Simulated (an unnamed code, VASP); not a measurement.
One calculation of Mg3NbO2, two programs

```
CELL_PARAMETERS angstrom
4.74127 0.00000 0.00000
-2.37064 4.10606 0.00000
0.00000 0.00000 4.21293
ATOMIC_POSITIONS crystal
Mg 0.51977 0.48023 0.50000
Mg 0.51977 0.03954 0.50000
Mg 0.96046 0.48023 0.50000
Nb 0.33333 0.66667 0.00000
O 0.33333 0.66667 0.50000
O 0.00000 0.00000 0.00000
```

Alike in both runs: task single point; functional PBE; k mesh 6 × 6 × 4; occupations gaussian, width 0.1 eV; no spin polarisation.

|  | VASP | unnamed code |
| --- | --- | --- |
| version | VASP 6.6.1 | unnamed code |
| potentials or method | VASP PAW PBE potentials, release 64 (Mg_sv, Nb_sv, O), cutoff 600 eV | scalar-relativistic, plane waves, PAW |
| valence electrons in the cell | 55 | 55 |

The unnamed code gave:

* gap on the k mesh at the Fermi level (eV): none
* rms of the force components (eV/Å): 2.384

**Question.** Which values does VASP return?

**Answer.** gap on the k mesh at the Fermi level (eV): none; rms of the force components (eV/Å): 2.464.

Atom by atom the forces differ by 0.080 eV/Å (rms over components). A gap of «none» marks a metal or a gap that the smearing closes.

The k mesh is coarse, so the values compare programs but aren't converged. Noted on VASP's run: the cutoff is short for stress, so the pressure is rough.

Follow-up:

There is a fault in the input of the VASP run above. ENCUT = 600 eV leaves little margin over the default cutoff (ENMAX) of the Mg_sv potential. An incomplete basis shows most in the stress, where it acts as a false pressure (Pulay stress), and so also in a relaxed cell. The usual choice for stresses is about 1.3 times the largest ENMAX.

The run was repeated with this line in the INCAR, and nothing else changed:

```
ENCUT = 650
```

|  | first run | second run |
| --- | --- | --- |
| pressure (GPa) | 67.41 | 66.99 |
| largest force on an atom (eV/Å) | 6.036 | 6.033 |

With the change the pressure falls by 0.42 GPa. As far as this setting goes, the second run's values are the better ones. The other settings and the input cell are as before, and weren't tested.

Both runs used VASP 6.6.1, the later one in a build with local bug fixes that don't change this comparison.

The programs were launched with these commands:

- VASP: `mpirun -np 1 vasp_std > vasp.out`
- unnamed code: `dft run input.yaml --threads 1 --pin off --max-ram 2560MiB --backend cpu --events-out ev --progress --plain --runs-dir out`
